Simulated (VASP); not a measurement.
ZrAl3N4:

```xyz
8
Lattice="4.7164 0.0000 0.0000 0.0000 4.7164 0.0000 0.0000 0.0000 4.7164" Properties=species:S:1:pos:R:3 pbc="T T T"
Zr    2.3582    2.3582    2.3582
Al    0.0000    2.3582    0.0000
Al    2.3582    0.0000    0.0000
Al    0.0000    0.0000    2.3582
N     0.0000    0.0000    0.0000
N     2.3582    0.0000    2.3582
N     0.0000    2.3582    2.3582
N     2.3582    2.3582    0.0000
```

| Item | Value |
| --- | --- |
| Program | VASP 6.6.1 |
| Task | relaxation of cell and atoms |
| Functional | PBE |
| Potentials or basis | VASP PAW PBE potentials, release 64 (Zr_sv, Al, N) |
| Cutoff | 600 eV |
| k mesh | 4 × 4 × 4 |
| Occupations | gaussian, width 0.1 eV |
| Spin | no spin polarisation |

At the start: pressure -32.8 GPa; volume 13.11 Å³/atom.

Q: How do energy, volume and symmetry change on relaxing?

A: Over 4 steps the energy falls by 412.9 meV/atom and the volume is 9.90 Å³/atom (-24.5 %); space group Pm-3m (No. 221, to 0.05 Å).

The path:
```
step  energy change (eV)  largest force (eV/Å)  pressure (GPa)  volume (Å³)
   1              0.0000                0.0000          -32.84       104.91
   2             -2.2219                0.0000           38.92        69.16
   3             -3.3018                0.0000           -1.12        79.65
   4             -3.3032                0.0000            0.11        79.19
```

Final structure:
```cif
data_structure
_symmetry_space_group_name_H-M 'P 1'
_symmetry_Int_Tables_number 1
_cell_length_a 4.2943
_cell_length_b 4.2943
_cell_length_c 4.2943
_cell_angle_alpha 90.000
_cell_angle_beta 90.000
_cell_angle_gamma 90.000
_cell_volume 79.19
loop_
_atom_site_label
_atom_site_type_symbol
_atom_site_fract_x
_atom_site_fract_y
_atom_site_fract_z
_atom_site_occupancy
Zr1 Zr 0.50000 0.50000 0.50000 1
Al1 Al 0.00000 0.50000 0.00000 1
Al2 Al 0.50000 0.00000 0.00000 1
Al3 Al 0.00000 0.00000 0.50000 1
N1 N 0.00000 0.00000 0.00000 1
N2 N 0.50000 0.00000 0.50000 1
N3 N 0.00000 0.50000 0.50000 1
N4 N 0.50000 0.50000 0.00000 1
```

Caveat: the volume moved by over 15 % at a fixed basis, so the end points are rough.

The PBE cell relaxation behind this (8 atoms in its input) needed 2 min of wall time on one MPI rank of Intel Xeon Platinum 8375C (Ice Lake). Launch command: `mpirun -np 1 vasp_std > vasp.out`. The host was shared with other jobs, which can slow a run.

Refining the calculation:

There is a warning in the output of the VASP run above:

```
Your highest band is occupied at some k-points! Unless you are
performing a calculation for an insulator or semiconductor, without
unoccupied bands, you have included TOO FEW BANDS!! Please increase
the parameter NBANDS in file INCAR to ensure that the highest band
is unoccupied at all k-points. It is always recommended to include
a few unoccupied bands to accelerate the convergence of
molecular-dynamics runs (even for insulators or semiconductors),
since the presence of unoccupied bands improves wavefunction
prediction and helps to suppress 'band-crossings'.
```

With 25 bands the highest one wasn't always empty. A run without an empty band can't tell whether further states should be occupied, and if they should, its results are off.

The run was repeated with this line in the INCAR, and nothing else changed:

```
NBANDS = 35
```

The warning no longer appears.

|  | first run | second run |
| --- | --- | --- |
| energy per atom, σ → 0 (eV) | -7.6095 | -7.6124 |
| relaxed volume per atom (Å³) | 9.90 | 9.91 |
| relaxed length of the first cell vector (Å) | 4.294 | 4.296 |

With the change the energy per atom falls by 0.0029 eV. As far as this setting goes, the second run's values are the better ones. But the second run ends far from its input cell, whose plane waves it kept, so it should be relaxed again from there. The other settings and the input cell are as before, and weren't tested.

Both runs used VASP 6.6.1, the later one in a build with local bug fixes that don't change this comparison. The second took 103 s on one core of an Intel Xeon 6975P-C, on a shared host.
